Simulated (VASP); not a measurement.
# MgO (I4mm) in VASP: a series of runs

The runs below take MgO through single point, with LDA.

Everything below comes from runs of VASP 6.6.1. Logs are shortened: lines on timing, memory, paths and dates and some standing lists are left out, and cuts for length are marked.

## Step 1: The cell of the first run

It takes space group I4mm (No. 107, tetragonal). Conventional cell: a = 3.020 Å, b = 3.020 Å, c = 4.270 Å, α = 90.00°, β = 90.00°, γ = 90.00°. Within 2.7 Å of Mg (site symmetry 4mm) lie 6 O at 2.06 to 2.21 Å. O (site symmetry 4mm) has 6 Mg at 2.06 to 2.21 Å within 2.7 Å.

## Step 2: Single point, LDA (all O atoms moved +0.075 Å, as atom 2 along Cartesian [0 0 1])

Contents of INCAR:

```
PREC = Accurate ; ENCUT = 600
EDIFF = 1E-6 ; ISMEAR = 0
SIGMA = 0.05 ; LREAL = F
LASPH = T ; NELM = 120
ALGO = Normal ; ISIF = 2
LWAVE = F ; LCHARG = F
GGA = CA ; NBANDS = 15
GGA_COMPAT = F
```

Contents of KPOINTS:

```
regular mesh
0
Gamma
  10 10 10
```

Contents of POSCAR:

```
MgO
1.0
    0.0000000000      2.1351500000      2.1351500000
    2.1351500000      0.0000000000      2.1351500000
    2.1351500000      2.1351500000      0.0000000000
Mg O
1 1
Direct
    0.0000000000      0.0000000000      0.0000000000
    0.5175631689      0.5175631689      0.4824368311
```

Potentials or basis: VASP PAW LDA potentials, release 64 (Mg_sv, O).

Run with:

```bash
> cat potpaw_LDA.64/Mg_sv/POTCAR potpaw_LDA.64/O/POTCAR > POTCAR
> mpirun -np 1 vasp_std > vasp.out
```

OUTCAR:

```text
PREC = Accurate
   ENCUT = 600
   EDIFF = 1E-6
   ISMEAR = 0
   LREAL = F
   LASPH = T
   NELM = 120
   ISIF = 2
   GGA = CA

 ion  position               nearest neighbor table
   1  0.000  0.000  0.000-   2 2.06
   2  0.518  0.518  0.482-   1 2.06

  LATTYP: Found a face centered cubic cell.
 ALAT       =     4.2703000000

  Lattice vectors:

 A1 = (   0.0000000000,   2.1351500000,   2.1351500000)
 A2 = (   2.1351500000,   0.0000000000,   2.1351500000)
 A3 = (   2.1351500000,   2.1351500000,   0.0000000000)

Analysis of symmetry for initial positions (statically):
=====================================================================
 Subroutine PRICEL returns:
 Original cell was already a primitive cell.

 Routine SETGRP: Setting up the symmetry group for a
 face centered cubic supercell.

 Subroutine GETGRP returns: Found  8 space group operations
 (whereof  8 operations were pure point group operations)
 out of a pool of 48 trial point group operations.

The static configuration has the point symmetry C_4v.

Analysis of symmetry for dynamics (positions and initial velocities):
=====================================================================
 Subroutine PRICEL returns:
 Original cell was already a primitive cell.

 Routine SETGRP: Setting up the symmetry group for a
 face centered cubic supercell.

 Subroutine GETGRP returns: Found  8 space group operations
 (whereof  8 operations were pure point group operations)
 out of a pool of 48 trial point group operations.

The dynamic configuration has the point symmetry C_4v.

 Subroutine INISYM returns: Found  8 space group operations
 (whereof  8 operations are pure point group operations),
 and found     1 'primitive' translations

----------------------------------------------------------------------------------------

                                     Primitive cell

  volume of cell :      19.4677

  direct lattice vectors                    reciprocal lattice vectors
     0.000000000  2.135150000  2.135150000    -0.234175585  0.234175585  0.234175585
     2.135150000  0.000000000  2.135150000     0.234175585 -0.234175585  0.234175585
     2.135150000  2.135150000  0.000000000     0.234175585  0.234175585 -0.234175585

  length of vectors
     3.019558088  3.019558088  3.019558088     0.405604011  0.405604011  0.405604011

  position of ions in fractional coordinates (direct lattice)
     0.000000000  0.000000000  0.000000000
     0.517563169  0.517563169  0.482436831

  ion indices of the primitive-cell ions
   primitive index   ion index
                 1           1
                 2           2

----------------------------------------------------------------------------------------

 KPOINTS: regular mesh

Automatic generation of k-mesh.
 Grid dimensions read from file:
 generate k-points for:   10   10   10

 Generating k-lattice:

  Cartesian coordinates                     Fractional coordinates (reciprocal lattice)
    -0.023417558  0.023417558  0.023417558     0.100000000  0.000000000  0.000000000
     0.023417558 -0.023417558  0.023417558     0.000000000  0.100000000  0.000000000
     0.023417558  0.023417558 -0.023417558     0.000000000  0.000000000  0.100000000

  Length of vectors
     0.040560401  0.040560401  0.040560401

  Shift w.r.t. Gamma in fractional coordinates (k-lattice)
     0.000000000  0.000000000  0.000000000

 Subroutine IBZKPT returns following result:
 ===========================================

 Found    102 irreducible k-points:

 Following reciprocal coordinates:
            Coordinates               Weight
  0.000000  0.000000  0.000000      1.000000
  0.100000  0.000000  0.000000      8.000000
  0.200000  0.000000  0.000000      8.000000
  0.300000  0.000000  0.000000      8.000000
  0.400000  0.000000  0.000000      8.000000
  0.500000  0.000000  0.000000      4.000000
[... 16 lines left out ...]
 -0.100000  0.100000  0.000000      4.000000
  0.000000 -0.100000  0.100000      8.000000
 [... further k-points ...]
   k-points           NKPTS =    102   k-points in BZ     NKDIM =    102   number of bands    NBANDS=     15
   number of dos      NEDOS =    301   number of ions     NIONS =      2
   total plane-waves  NPLWV =  13824
   dimension x,y,z NGX =    24 NGY =   24 NGZ =   24
   dimension x,y,z NGXF=    48 NGYF=   48 NGZF=   48
   ions per type =               1   1
   NGX,Y,Z   is equivalent  to a cutoff of  13.21, 13.21, 13.21 a.u.
   NGXF,Y,Z  is equivalent  to a cutoff of  26.43, 26.43, 26.43 a.u.
 SYSTEM =  unknown system
   PREC   = accura    normal or accurate (medium, high low for compatibility)
   ISTART =      0    job   : 0-new  1-cont  2-samecut
   ICHARG =      2    charge: 1-file 2-atom 10-const
   ISPIN  =      1    spin polarized calculation?
   LNONCOLLINEAR =      F non collinear calculations
   LSORBIT =      F    spin-orbit coupling
   LASPH  =      T    aspherical Exc in radial PAW
   ENCUT  =  600.0 eV  44.10 Ry    6.64 a.u.   6.03  6.03  6.03*2*pi/ulx,y,z
   NELM   =    120;   NELMIN=  2; NELMDL= -5     # of ELM steps
   EDIFF  = 0.1E-05   stopping-criterion for ELM
   LREAL  =      F    real-space projection
   EDIFFG = 0.1E-04   stopping-criterion for IOM
   NSW    =      0    number of steps for IOM
   IBRION =     -1    ionic relax: 0-MD 1-quasi-New 2-CG
   NFREE  =      0    steps in history (QN), initial steepest desc. (CG)
   ISIF   =      2    stress and relaxation
   ISYM   =      2    0-nonsym 1-usesym 2-fastsym
   POTIM  = 0.5000    time-step for ionic-motion
   TEBEG  =    0.0;   TEEND  =   0.0 temperature during run
   PSTRESS=    0.0 pullay stress
   NELECT =      16.0000    total number of electrons
   NUPDOWN=      -1.0000    fix difference up-down
   EMIN   =  10.00;   EMAX   =-10.00  energy-range for DOS
   EFERMI =   0.00;   METHOD = LEGACY
   ISMEAR =     0;   SIGMA  =   0.05  broadening in eV -4-tet -1-fermi 0-gaus
   EFERMI_NEDOS =   21; number of points for ismear=-14 and -15
   IALGO  =     38    algorithm
   IMIX   =      4    mixing-type and parameters
     AMIX     =   0.40;   BMIX     =  1.00
     AMIX_MAG =   1.60;   BMIX_MAG =  1.00
  volume/ion in A,a.u.               =       9.73        65.69
  Fermi-wavevector in a.u.,A,eV,Ry     =   1.533474  2.897846 31.994681  2.351543
  Thomas-Fermi vector in A             =   2.640536
   LORBIT       =      0    0 simple, 1 ext, 2 COOP (PROOUT), +10 PAW based schemes
   GGA     = CA    functional components
   LHFCALC =     F    Hartree Fock is set to
   AEXX    =    0.0000 exact exchange contribution
   IVDW    =     0    specifies the selected vdW correction
   LEPSILON=     F    determine dielectric tensor
   LRPA    =     F    only Hartree local field effects (RPA)
 non-spin polarized calculation
 Gauss-broadening in eV      SIGMA  =   0.05
  energy-cutoff  :      600.00
  volume of cell :       19.47
 maximum number of plane-waves:       666
   NGX = 13   NGY = 13   NGZ = 13

 number of electron      16.0000029 magnetization

 Free energy of the ion-electron system (eV)
  ---------------------------------------------------
  ext. energy  EPLUGINS =         0.00000000
  ---------------------------------------------------
  free energy    TOTEN  =       -13.18761232 eV

  energy without entropy =      -13.18761232  energy(sigma->0) =      -13.18761232

 E-fermi :   2.5915     XC(G=0): -11.7203

 val. band max:        2.2905789818   @ k =   0.0000   0.0000   0.0000
 cond. band min:       6.5805818306   @ k =   0.0000   0.0000   0.0000
 fundamental gap:      4.2900028487
 Fermi energy:         2.5915432019

 k-point     1 :       0.0000    0.0000    0.0000
  band No.  band energies     occupation
      1     -69.1751      2.00000
      2     -36.6466      2.00000
      3     -36.6465      2.00000
      4     -36.6465      2.00000
      5     -14.4854      2.00000
      6       2.2826      2.00000
      7       2.2906      2.00000
      8       2.2906      2.00000
      9       6.5806      0.00000
     10      17.6034      0.00000
     11      17.6142      0.00000
     12      17.6142      0.00000
     13      21.5008      0.00000
     14      23.1045      0.00000
     15      23.1153      0.00000

 k-point     2 :       0.1000    0.0000    0.0000
  band No.  band energies     occupation
      1     -69.1742      2.00000
      2     -36.6540      2.00000
      3     -36.6473      2.00000
      4     -36.6472      2.00000
      5     -14.3805      2.00000
      6       1.6373      2.00000
      7       2.2237      2.00000
      8       2.2269      2.00000
      9       7.2075      0.00000
     10      16.3852      0.00000
     11      17.8319      0.00000
     12      17.8356      0.00000
     13      22.2951      0.00000
     14      22.3116      0.00000
     15      23.0520      0.00000

 k-point     3 :       0.2000    0.0000    0.0000
  band No.  band energies     occupation
      1     -69.1724      2.00000
      2     -36.6734      2.00000
      3     -36.6493      2.00000
      4     -36.6493      2.00000
      5     -14.0928      2.00000
      6       0.3454      2.00000
      7       2.0618      2.00000
      8       2.0650      2.00000
      9       8.3855      0.00000
     10      14.8746      0.00000
     11      18.2459      0.00000
     12      18.2526      0.00000
     13      21.5973      0.00000
     14      21.6241      0.00000
     15      23.6302      0.00000
[... 343 lines left out ...]
 k-point    23 :      -0.1000    0.1000    0.0000
  band No.  band energies     occupation
      1     -69.1732      2.00000
      2     -36.6634      2.00000
      3     -36.6517      2.00000
      4     -36.6473      2.00000
      5     -14.2159      2.00000
      6       0.9302      2.00000
      7       1.9670      2.00000
      8       2.1815      2.00000
      9       7.9964      0.00000
     10      15.3311      0.00000
     11      17.9160      0.00000
     12      18.2572      0.00000
     13      20.9197      0.00000
     14      22.4104      0.00000
     15      24.4100      0.00000

 k-point    24 :       0.0000   -0.1000    0.1000
  band No.  band energies     occupation
      1     -69.1732      2.00000
      2     -36.6635      2.00000
      3     -36.6516      2.00000
      4     -36.6473      2.00000
      5     -14.2158      2.00000
      6       0.9317      2.00000
      7       1.9687      2.00000
      8       2.1787      2.00000
      9       7.9921      0.00000
     10      15.3370      0.00000
     11      17.9084      0.00000
     12      18.2628      0.00000
     13      20.9524      0.00000
     14      22.4060      0.00000
     15      24.3645      0.00000

 [... further k-points ...]
[... 5 lines left out ...]
  --------------------------------------------------------------------------------------
  -------------------------------------------------------------------------------------
  Total       -1.3999842     -1.3999842     -1.1966285      0.0000000     -0.0000000      0.0000000
  in kB     -115.2175230   -115.2175230    -98.4815246      0.0000000     -0.0000000      0.0000000
  external PRESSURE =    -109.6388569 kB  Pullay stress =       0.0000000 kB

 VOLUME and BASIS-vectors are now :
 -----------------------------------------------------------------------------
  energy-cutoff  :      600.00
  volume of cell :       19.47
      direct lattice vectors                 reciprocal lattice vectors
     0.000000000  2.135150000  2.135150000    -0.234175585  0.234175585  0.234175585
     2.135150000  0.000000000  2.135150000     0.234175585 -0.234175585  0.234175585
     2.135150000  2.135150000  0.000000000     0.234175585  0.234175585 -0.234175585

 POSITION                                       TOTAL-FORCE (eV/Angst)
 -----------------------------------------------------------------------------------
      0.00000      0.00000      0.00000         0.000000      0.000000      0.325204
      2.13515      2.13515      2.21015         0.000000      0.000000     -0.325204
 -----------------------------------------------------------------------------------
    total drift:                               -0.000000     -0.000000     -0.000508

  FREE ENERGIE OF THE ION-ELECTRON SYSTEM (eV)
  ---------------------------------------------------
  free  energy   TOTEN  =       -13.1876123250 eV

  energy  without entropy=      -13.1876123250  energy(sigma->0) =      -13.18761232
```

Run time: 8.7 s. Hardware: 1 thread of Intel Xeon 6975P-C (Granite Rapids), shared host; peak memory 0.15 GiB.

Results:

```yaml
Free_energy: -13.1876 eV
Pressure: -11.0 GPa
Largest_force: 0.325 eV/Å
Band_gap_on_the_k_mesh: 4.29 eV, direct
```

Forces on the atoms (eV/Å):
```
Mg   0.000  0.000  0.325
O    0.000  0.000 -0.325
```

Levels at points of the mesh, in eV from the valence-band top:
```csv
k point,band 5,band 6,band 7,band 8,band 9,band 10,band 11,band 12
"(0.00, 0.00, 0.00)",-16.78,-0.01,0.00,0.00,4.29,15.31,15.32,15.32
"(0.50, 0.00, 0.00)",-15.51,-4.50,-0.62,-0.62,7.49,11.94,15.59,15.62
"(0.50, 0.50, 0.00)",-15.29,-3.95,-1.30,-1.30,8.85,9.29,12.48,18.04
"(0.00, 0.50, 0.50)",-15.29,-3.95,-1.31,-1.31,8.87,9.30,12.48,18.03
```

Caveat: the cell differs from its parent crystal (all O atoms moved +0.075 Å, as atom 2 along Cartesian [0 0 1]); the cutoff is under 1.25 times the usual one of these potentials, so pressure, stress and relaxed cells hold a basis-set (Pulay) error.

## Step 3: Single point, LDA (all O atoms moved +0.037 Å, as atom 2 along Cartesian [0 0 1])

Contents of INCAR:

```
PREC     = Accurate       # precision mode
ENCUT    = 600            # plane-wave cutoff, eV
EDIFF    = 1E-6           # SCF threshold, eV
ISMEAR   = 0              # smearing method
SIGMA    = 0.05           # smearing width, eV
LREAL    = False          # projectors in reciprocal space
LASPH    = True           # aspherical terms in the spheres
NELM     = 120            # most SCF steps
ALGO     = Normal         # electronic algorithm
ISIF     = 2              # what is computed and relaxed
LWAVE    = False          # write WAVECAR
LCHARG   = True           # write CHGCAR
GGA      = CA             # functional
LELF     = True           # ELF
LVHAR    = True         
NBANDS   = 15             # bands
GGA_COMPAT= False
```

KPOINTS is that of step 2.

POSCAR, as its differences from that of step 2:

```diff
@@ -9,2 +9,2 @@
     0.0000000000      0.0000000000      0.0000000000
-    0.5175631689      0.5175631689      0.4824368311
+    0.5087815844      0.5087815844      0.4912184156
```

Potentials or basis: VASP PAW LDA potentials, release 64 (Mg_sv, O).

Run with:

```bash
> cat potpaw_LDA.64/Mg_sv/POTCAR potpaw_LDA.64/O/POTCAR > POTCAR
> mpirun -np 1 vasp_std > vasp.out
```

Wall time 13 s (1 thread of Intel Xeon Platinum 8488C (Sapphire Rapids), shared host); peak memory 0.15 GiB.

The run converged. Its results:

```yaml
Free_energy: -13.1966 eV
Pressure: -11.3 GPa
Largest_force: 0.157 eV/Å
Band_gap_on_the_k_mesh: 4.29 eV, direct
```

Forces in eV/Å, atoms in the order of the input:
```
Mg   0.000  0.000  0.157
O    0.000  0.000 -0.157
```

Stress tensor (GPa, compression positive):
```
-11.46   0.00   0.00
  0.00 -11.46   0.00
  0.00   0.00 -11.05
```

Levels at points of the mesh, in eV from the valence-band top:
```csv
k point,band 5,band 6,band 7,band 8,band 9,band 10,band 11,band 12
"(0.00, 0.00, 0.00)",-16.78,0.00,0.00,0.00,4.29,15.30,15.30,15.30
"(0.50, 0.00, 0.00)",-15.51,-4.51,-0.62,-0.62,7.49,11.96,15.59,15.60
"(0.50, 0.50, 0.00)",-15.29,-3.95,-1.31,-1.31,8.85,9.32,12.47,18.04
"(0.00, 0.50, 0.50)",-15.29,-3.96,-1.31,-1.31,8.85,9.32,12.47,18.03
```

Caveat: the cell differs from its parent crystal (all O atoms moved +0.037 Å, as atom 2 along Cartesian [0 0 1]); the cutoff is under 1.25 times the usual one of these potentials, so pressure, stress and relaxed cells hold a basis-set (Pulay) error.

## Step 4: Single point, LDA (all O atoms moved -0.050 Å, as atom 2 along Cartesian [0 0 1])

Contents of INCAR:

```
PREC = Accurate ; ENCUT = 600
EDIFF = 1E-6 ; ISMEAR = 0
SIGMA = 0.05 ; LREAL = False
LASPH = True ; NELM = 120
ALGO = Normal ; ISIF = 2
LWAVE = False ; LCHARG = True
LELF = True ; LVHAR = True
NBANDS = 15 ; GGA_COMPAT = False
```

Contents of KPOINTS:

```
Automatic mesh
0
Gamma
  10 10 10
```

POSCAR, as its differences from that of step 3:

```diff
@@ -9,2 +9,2 @@
     0.0000000000      0.0000000000      0.0000000000
-    0.5087815844      0.5087815844      0.4912184156
+    0.4882912208      0.4882912208      0.5117087792
```

Run with:

```bash
> cat potpaw_LDA.64/Mg_sv/POTCAR potpaw_LDA.64/O/POTCAR > POTCAR
> mpirun -np 1 vasp_std > vasp.out
```

It took 36 s on 1 thread of AMD EPYC 7R13 (Zen 3), shared host; peak memory 0.12 GiB.

The run converged. Its results:

| Quantity | Value |
| --- | --- |
| Free energy | -13.1943 eV |
| Pressure | -11.2 GPa |
| Largest force | 0.212 eV/Å |
| Band gap on the k mesh | 4.29 eV, direct |

Forces in eV/Å, atoms in the order of the input:
```
Mg   0.000  0.000 -0.212
O    0.000  0.000  0.212
```

Stress tensor (GPa, compression positive):
```
-11.48   0.00   0.00
  0.00 -11.48   0.00
  0.00   0.00 -10.74
```

Levels at points of the mesh, in eV from the valence-band top:
| k point | band 4 | band 5 | band 6 | band 7 | band 8 | band 9 | band 10 | band 11 | band 12 | band 13 |
| --- | --- | --- | --- | --- | --- | --- | --- | --- | --- | --- |
| (0.00, 0.00, 0.00) | -38.94 | -16.78 | 0.00 | 0.00 | 0.00 | 4.29 | 15.31 | 15.31 | 15.31 | 19.21 |
| (0.50, 0.00, 0.00) | -38.95 | -15.51 | -4.51 | -0.62 | -0.62 | 7.49 | 11.95 | 15.59 | 15.60 | 20.04 |
| (0.50, 0.50, 0.00) | -38.97 | -15.29 | -3.95 | -1.31 | -1.31 | 8.85 | 9.31 | 12.47 | 18.04 | 18.04 |
| (0.00, 0.50, 0.50) | -38.97 | -15.29 | -3.96 | -1.31 | -1.31 | 8.86 | 9.31 | 12.47 | 18.03 | 18.06 |

Caveat: the cell differs from its parent crystal (all O atoms moved -0.050 Å, as atom 2 along Cartesian [0 0 1]); the cutoff is under 1.25 times the usual one of these potentials, so pressure, stress and relaxed cells hold a basis-set (Pulay) error.

A second look at the settings:

A setting needs another look in the VASP runs behind these results. With these potentials the plane-wave cutoff is too low for an accurate stress. An incomplete basis shows most in the stress, where it acts as a false pressure (Pulay stress), and so also in a relaxed cell. The usual choice for stresses is about 1.3 times the largest ENMAX.

Each run in the table below was done again with the change shown and all else as before.

| run | change | quantity | first run | second run |
| --- | --- | --- | --- | --- |
| MgO, LDA, 10×10×10 mesh, Mg_sv, LELF .TRUE., LVHAR .TRUE. | ENCUT 600 → 650 | pressure (GPa) | -11.23 | -11.57 |
| MgO, LDA, 10×10×10 mesh, Mg_sv, GGA CA | ENCUT 600 → 650 | pressure (GPa) | -10.96 | -11.31 |
| MgO, LDA, 10×10×10 mesh, Mg_sv, LELF .TRUE., LVHAR .TRUE., GGA CA | ENCUT 600 → 650 | pressure (GPa) | -11.33 | -11.67 |

As far as this setting goes, the second runs' values are the better ones. The other settings and the input cells are as before, and weren't tested. What the text above works out from the first values needs another look.

All runs used VASP 6.6.1, the later ones in a build with local bug fixes that don't change this comparison. The second runs took 13 s to 25 s each on one core of an Intel Xeon, on a shared host.
